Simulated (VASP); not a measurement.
# TaN (Fm-3m) in VASP: elastic constants with PBE

Aim: the elastic constants of TaN with PBE.

Everything below comes from runs of VASP 6.6.1. Logs are shortened: lines on timing, memory, paths and dates and some standing lists are left out, and cuts for length are marked.

## (1) The crystal as given

Symmetry: Fm-3m, No. 225, cubic system. Conventional cell: a = 4.423 Å, b = 4.423 Å, c = 4.423 Å, α = 90.00°, β = 90.00°, γ = 90.00°. Ta (site symmetry m-3m) has 6 N at 2.21 Å as nearest neighbours. N (site symmetry m-3m) has 6 Ta at 2.21 Å as nearest neighbours.

The cell comes from a database or a generator and needn't be the stable form of this composition.

## (2) Elastic constants, PBE

Input file POSCAR:

```
TaN
1.0
    0.0000000000      2.2113230000      2.2113230000
    2.2113230000      0.0000000000      2.2113230000
    2.2113230000      2.2113230000      0.0000000000
Ta N
1 1
Direct
    0.5000000000      0.5000000000      0.5000000000
    0.0000000000      0.0000000000      0.0000000000
```

Input file INCAR.step1:

```
  ALGO = Normal
  EDIFF = 1E-8
  EDIFFG = -0.002
  ENCUT = 600
  GGA = PE
  IBRION = 2
  ISIF = 3
  ISMEAR = 0
  LASPH = T
  LCHARG = F
  LREAL = F
  LWAVE = F
  NELM = 60
  NSW = 40
  PREC = Accurate
  SIGMA = 0.1
```

Input file INCAR.step2:

```
  ALGO = Normal
  EDIFF = 1E-8
  ENCUT = 600
  GGA = PE
  IBRION = 6
  ISIF = 3
  ISMEAR = 0
  LASPH = T
  LCHARG = F
  LREAL = F
  LWAVE = F
  NELM = 60
  NFREE = 2
  NSW = 1
  POTIM = 0.015
  PREC = Accurate
  SIGMA = 0.1
```

Input file KPOINTS:

```
k-points
0
Gamma
  16 16 16
```

Potentials or basis: VASP PAW PBE potentials, release 64 (Ta_pv, N).

The run is started by

```sh
> cat potpaw_PBE.64/Ta_pv/POTCAR potpaw_PBE.64/N/POTCAR > POTCAR
> cp INCAR.step1 INCAR
> mpirun -np 1 vasp_std > vasp.out
> cp CONTCAR POSCAR
> cp INCAR.step2 INCAR
> mpirun -np 1 vasp_std > vasp.out
```

OUTCAR:

```text
EDIFF = 1E-8
   ENCUT = 600
   GGA = PE
   IBRION = 6
   ISIF = 3
   ISMEAR = 0
   LASPH = T
   LREAL = F
   NELM = 60
   NFREE = 2
   NSW = 1
   POTIM = 0.015
   PREC = Accurate

 ion  position               nearest neighbor table
   1  0.500  0.500  0.500-   2 2.21   2 2.21   2 2.21   2 2.21   2 2.21   2 2.21
   2  0.000  0.000  0.000-   1 2.21   1 2.21   1 2.21   1 2.21   1 2.21   1 2.21

  LATTYP: Found a face centered cubic cell.
 ALAT       =     4.4202268114

  Lattice vectors:

 A1 = (   0.0000000000,   2.2101134057,   2.2101134057)
 A2 = (   2.2101134057,   0.0000000000,   2.2101134057)
 A3 = (   2.2101134057,   2.2101134057,   0.0000000000)

Analysis of symmetry for initial positions (statically):
=====================================================================
 Subroutine PRICEL returns:
 Original cell was already a primitive cell.

 Routine SETGRP: Setting up the symmetry group for a
 face centered cubic supercell.

 Subroutine GETGRP returns: Found 48 space group operations
 (whereof 48 operations were pure point group operations)
 out of a pool of 48 trial point group operations.

The static configuration has the point symmetry O_h .

Analysis of symmetry for dynamics (positions and initial velocities):
=====================================================================
 Subroutine PRICEL returns:
 Original cell was already a primitive cell.

 Routine SETGRP: Setting up the symmetry group for a
 face centered cubic supercell.

 Subroutine GETGRP returns: Found 48 space group operations
 (whereof 48 operations were pure point group operations)
 out of a pool of 48 trial point group operations.

The dynamic configuration has the point symmetry O_h .

 Subroutine INISYM returns: Found 48 space group operations
 (whereof 48 operations are pure point group operations),
 and found     1 'primitive' translations

[... 694 lines left out ...]
      3     -26.4344      2.00000
      4      -9.1242      2.00000
      5       4.3886      2.00000
      6       4.7254      2.00000
      7       5.0550      2.00000
      8       7.4763      2.00000
      9       7.7001      2.00000
     10       7.9957      2.00000
     11       9.8328      0.00000
     12      10.6899      0.00000

 [... further k-points ...]

------------------------ aborting loop because EDIFF is reached ----------------------------------------

  FORCE on cell =-STRESS in cart. coord.  units (eV):
  Direction    XX          YY          ZZ          XY          YZ          ZX
  --------------------------------------------------------------------------------------
  -------------------------------------------------------------------------------------
  Total        0.0155703      0.0018468      0.0018468     -0.0000000     -0.0000000      0.0000000
  in kB        1.1554016      0.1370441      0.1370441     -0.0000000     -0.0000000      0.0000000
  external PRESSURE =       0.4764966 kB  Pullay stress =       0.0000000 kB
[... 17 lines left out ...]
  FREE ENERGIE OF THE ION-ELECTRON SYSTEM (eV)
  ---------------------------------------------------
  free  energy   TOTEN  =       -21.8280458456 eV

  energy  without entropy=      -21.8222652920  energy(sigma->0) =      -21.82515557

 INTERNAL STRAIN TENSORS FROM STRAINED CELLS
 ============================================

 INTERNAL STRAIN TENSOR FOR ION    1 for displacements in x,y,z  (eV/Angst):
          X           Y           Z          XY          YZ          ZX
  --------------------------------------------------------------------------------
  x    -0.00000    -0.00000     0.00000     0.00000     0.00000    -0.00000
  y     0.00000     0.00000     0.00000    -0.00000     0.00000    -0.00000
  z     0.00000     0.00000    -0.00000    -0.00000    -0.00000     0.00000

 INTERNAL STRAIN TENSORS FROM DISPLACED ATOMS
 ============================================

 INTERNAL STRAIN TENSOR FOR ION    1 for displacements in x,y,z  (eV/Angst):
          X           Y           Z          XY          YZ          ZX
  --------------------------------------------------------------------------------
  x     0.00000     0.00000     0.00000     0.00000     0.00000     0.00000
  y     0.00000     0.00000     0.00000     0.00000     0.00000     0.00000
  z     0.00000     0.00000     0.00000     0.00000     0.00000     0.00000

 INTERNAL STRAIN TENSOR FOR ION    2 for displacements in x,y,z  (eV/Angst):
          X           Y           Z          XY          YZ          ZX
  --------------------------------------------------------------------------------
  x     0.00000     0.00000     0.00000     0.00000     0.00000     0.00000
  y     0.00000     0.00000     0.00000     0.00000     0.00000     0.00000
  z     0.00000     0.00000     0.00000     0.00000     0.00000     0.00000

 Eigenvectors and eigenvalues of the dynamical matrix
 ----------------------------------------------------

   1 f  =   11.278380 THz    70.864151 2PiTHz  376.206261 cm-1    46.643611 meV
             X         Y         Z           dx          dy          dz
      2.210113  2.210113  2.210113     0.000000   -0.268021    0.000000
      0.000000  0.000000  0.000000     0.000000    0.963413    0.000000
[... 21 lines left out ...]
   6 f/i=    0.000365 THz     0.002292 2PiTHz    0.012165 cm-1     0.001508 meV
             X         Y         Z           dx          dy          dz
      2.210113  2.210113  2.210113    -0.952755   -0.040341    0.137098
      0.000000  0.000000  0.000000    -0.265056   -0.011223    0.038141

--------------------------------------------------------------------------------------------------------

 ELASTIC MODULI CONTR FROM IONIC RELAXATION (kBar)
 Direction    XX          YY          ZZ          XY          YZ          ZX
 --------------------------------------------------------------------------------
 XX           0.0000      0.0000      0.0000      0.0000      0.0000      0.0000
 YY           0.0000      0.0000      0.0000      0.0000      0.0000      0.0000
 ZZ           0.0000      0.0000      0.0000      0.0000      0.0000      0.0000
 XY           0.0000      0.0000      0.0000      0.0000      0.0000      0.0000
 YZ           0.0000      0.0000      0.0000      0.0000      0.0000      0.0000
 ZX           0.0000      0.0000      0.0000      0.0000      0.0000      0.0000
 --------------------------------------------------------------------------------

 TOTAL ELASTIC MODULI (kBar)
 Direction    XX          YY          ZZ          XY          YZ          ZX
 --------------------------------------------------------------------------------
 XX        6672.8535   1624.4951   1624.4951     -0.0000     -0.0000      0.0000
 YY        1624.4951   6672.8535   1624.4951     -0.0000     -0.0000      0.0000
 ZZ        1624.4951   1624.4951   6672.8535     -0.0000     -0.0000      0.0000
 XY          -0.0000     -0.0000     -0.0000    405.5718      0.0000      0.0000
 YZ          -0.0000     -0.0000     -0.0000      0.0000    405.5718      0.0000
 ZX           0.0000      0.0000      0.0000      0.0000      0.0000    405.5718
 --------------------------------------------------------------------------------
```

OSZICAR.step1:

```text
N       E                     dE             d eps       ncg     rms          rms(c)
DAV:   1     0.950704802832E+02    0.95070E+02   -0.10048E+04  3480   0.157E+03
DAV:   2    -0.204937508952E+02   -0.11556E+03   -0.10933E+03  3908   0.360E+02
DAV:   3    -0.247989857077E+02   -0.43052E+01   -0.41599E+01  4500   0.643E+01
DAV:   4    -0.248623790821E+02   -0.63393E-01   -0.59823E-01  3816   0.696E+00
[... 26 lines left out ...]
DAV:   4    -0.218288651038E+02   -0.21652E-06   -0.54033E-06  4200   0.277E-02    0.113E-02
DAV:   5    -0.218288642032E+02    0.90066E-06   -0.13038E-06  4416   0.116E-02    0.209E-03
DAV:   6    -0.218288640672E+02    0.13599E-06   -0.54799E-08  3988   0.266E-03    0.840E-04
DAV:   7    -0.218288641210E+02   -0.53805E-07   -0.95977E-09  1868   0.952E-04    0.241E-04
DAV:   8    -0.218288641239E+02   -0.29199E-08   -0.10920E-09  1748   0.521E-04
   3 F= -.21828864E+02 E0= -.21825965E+02  d E =-.593730E-04
```

Run time: 18 min. Hardware: 1 thread of Intel Xeon 6975P-C (Granite Rapids), shared host; peak memory 0.72 GiB.

Results:

```yaml
Relaxed_volume: 10.80 Å³/atom
Relaxed_cell: a = 3.126 Å, b = 3.126 Å, c = 3.126 Å, α = 60.00°, β = 60.00°, γ = 60.00°
Space_group_after_relaxing_to_0.05_Å: Fm-3m (No. 225)
Elastic_constants_C11_C12_C44: 667, 162, 41 GPa
Voigt_bulk_modulus: 331 GPa
Highest_phonon_frequency_at_Γ_LO-TO_splitting_left_out: 376 cm⁻¹
```

Final structure:
```cif
data_structure
_symmetry_space_group_name_H-M 'P 1'
_symmetry_Int_Tables_number 1
_cell_length_a 3.1256
_cell_length_b 3.1256
_cell_length_c 3.1256
_cell_angle_alpha 60.000
_cell_angle_beta 60.000
_cell_angle_gamma 60.000
_cell_volume 21.59
loop_
_atom_site_label
_atom_site_type_symbol
_atom_site_fract_x
_atom_site_fract_y
_atom_site_fract_z
_atom_site_occupancy
Ta1 Ta 0.50000 0.50000 0.50000 1
N1 N 0.00000 0.00000 0.00000 1
```

Phonon frequencies in cm⁻¹ (negative: imaginary):
| q point | frequencies |
| --- | --- |
| (0.000, 0.000, 0.000) | 0 0 0 376 376 376 |

Elastic tensor in Voigt notation (GPa, in the Cartesian axes of the cell as first typed):
```
667 162 162   0   0   0
162 667 162   0   0   0
162 162 667   0   0   0
  0   0   0  41   0   0
  0   0   0   0  41   0
  0   0   0   0   0  41
```

Clamped-ion elastic tensor (GPa):
```
667 162 162   0   0   0
162 667 162   0   0   0
162 162 667   0   0   0
  0   0   0  41   0   0
  0   0   0   0  41   0
  0   0   0   0   0  41
```

Spin-orbit coupling is left out, which matters for the levels of Ta.

A second look at the settings:

The output of the VASP run above holds a warning:

```
Your highest band is occupied at some k-points! Unless you are
performing a calculation for an insulator or semiconductor, without
unoccupied bands, you have included TOO FEW BANDS!! Please increase
the parameter NBANDS in file INCAR to ensure that the highest band
is unoccupied at all k-points. It is always recommended to include
a few unoccupied bands to accelerate the convergence of
molecular-dynamics runs (even for insulators or semiconductors),
since the presence of unoccupied bands improves wavefunction
prediction and helps to suppress 'band-crossings'.
```

With 12 bands the highest one wasn't always empty. A run without an empty band can't tell whether further states should be occupied, and if they should, its results are off.

So the calculation was run again with this line in the INCAR, all else as before:

```
NBANDS = 18
```

The warning no longer appears.

|  | first run | second run |
| --- | --- | --- |
| lowest mode of the calculated cell (cm⁻¹) | 0 | 0 |
| highest mode of the calculated cell (cm⁻¹) | 376 | 376 |

Here the values hardly move, which could only be known by checking.

Both runs used VASP 6.6.1, the later one in a build with local bug fixes. The second took 41 min on one core of an Intel Xeon Platinum 8375C, on a shared host.
